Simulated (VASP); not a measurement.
Here is a VASP 6.6.1 calculation.

POSCAR

```
PbO
1.0
    0.0000000000      2.6065174966      2.6065174966
    2.6065174966      0.0000000000      2.6065174966
    2.6065174966      2.6065174966      0.0000000000
Pb O
1 1
Direct
    0.0000000000      0.0000000000      0.0000000000
    0.5000000000      0.5000000000      0.5000000000
```

Contents of INCAR.step1:

```
SYSTEM = PbO
PREC = Accurate
ENCUT = 500
EDIFF = 1E-8
ISMEAR = 0
SIGMA = 0.01
LREAL = .FALSE.
LASPH = .TRUE.
NELM = 100
ALGO = Normal
LWAVE = .TRUE.
LCHARG = .FALSE.
GGA = CA
```

Contents of INCAR.step2:

```
SYSTEM = PbO
PREC = Accurate
ENCUT = 500
EDIFF = 1E-8
ISMEAR = 0
SIGMA = 0.01
LREAL = .FALSE.
LASPH = .TRUE.
NELM = 1
ALGO = Exact
LWAVE = .TRUE.
LCHARG = .FALSE.
GGA = CA
NBANDS = 71
LOPTICS = .TRUE.
ISTART = 1
```

The input INCAR.step3:

```
SYSTEM = PbO
PREC = Accurate
ENCUT = 500
EDIFF = 1E-8
ISMEAR = 0
SIGMA = 0.01
LREAL = .FALSE.
LASPH = .TRUE.
ALGO = EVGW0
LWAVE = .FALSE.
LCHARG = .FALSE.
GGA = CA
NELMGW = 1
NBANDS = 71
ENCUTGW = 80.0
NOMEGA = 48
PRECFOCK = Fast
ISTART = 1
NBANDSGW = 19
```

The input KPOINTS:

```
Automatic mesh
0
G
  4 4 4
  0 0 0
```

Potentials or basis: VASP PAW LDA potentials, release 64 (Pb_d_GW, O_GW).

Launch:

```sh
$ cat potpaw_LDA.64/Pb_d_GW/POTCAR potpaw_LDA.64/O_GW/POTCAR > POTCAR
$ cp INCAR.step1 INCAR
$ mpirun -np 1 vasp_std > vasp.out
$ cp INCAR.step2 INCAR
$ mpirun -np 1 vasp_std > vasp.out
$ cp INCAR.step3 INCAR
$ mpirun -np 1 vasp_std > vasp.out
```

Task: Estimate the quasiparticle gap.

Result: 1.05 eV.

Task: What does it give for the least direct quasiparticle gap?

Result: 1.05 eV.

Task: Predict the band gap on the k mesh, mean-field level.

Result: 0.58 eV, direct.

Caveat: the k points lie up to 0.52 Å⁻¹ apart; screening cutoff and mesh are small and nothing is extrapolated, so the quasiparticle values aren't converged; spin-orbit coupling is left out, which moves the levels of the heavy elements. A k mesh can miss the band edges.

Run time: the VASP run behind this (2 atoms in its input) took 3.8 min (wall time) on one MPI rank of Intel Xeon 8259CL. The host was shared with other jobs.

Follow-up:

The output of the VASP run above holds a warning:

```
Automatic setting of frequency mesh for GW failed. Frequency mesh
properly not suitable for determining QP energies. Consider
increasing number of kpoints.
```

The frequency grid, with NOMEGA = 48 and OMEGAMAX left to VASP, is too coarse for a Kohn–Sham gap of 0.58 eV. The warning speaks of k-points, but it appears when OMEGAMAX/NOMEGA is more than about half the Kohn–Sham gap, and a denser frequency grid ends it on the same k mesh.

The run was repeated with these lines in the INCAR, all else as before:

```
NOMEGA = 112
OMEGAMAX = 30
```

The warning no longer appears. A third run, with NOMEGA = 208, tests whether that is enough.

|  | first run | second run | third run |
| --- | --- | --- | --- |
| quasiparticle gap (eV) | 1.05 | 0.85 | 0.83 |
| least direct quasiparticle gap (eV) | 1.05 | 0.91 | 0.90 |

The coarse grid made the gap 0.20 eV wider than the second run's. Refining further moves it by only 0.02 eV, so about 0.83 eV is the value to keep from these settings. The k mesh, the bands and the response cutoff are unchanged, so this says nothing about their convergence.

All runs used VASP 6.6.1, the later ones in a build with local bug fixes that don't change this comparison. The second took 65 s on one core of an Intel Xeon 6975P-C, on a shared host.
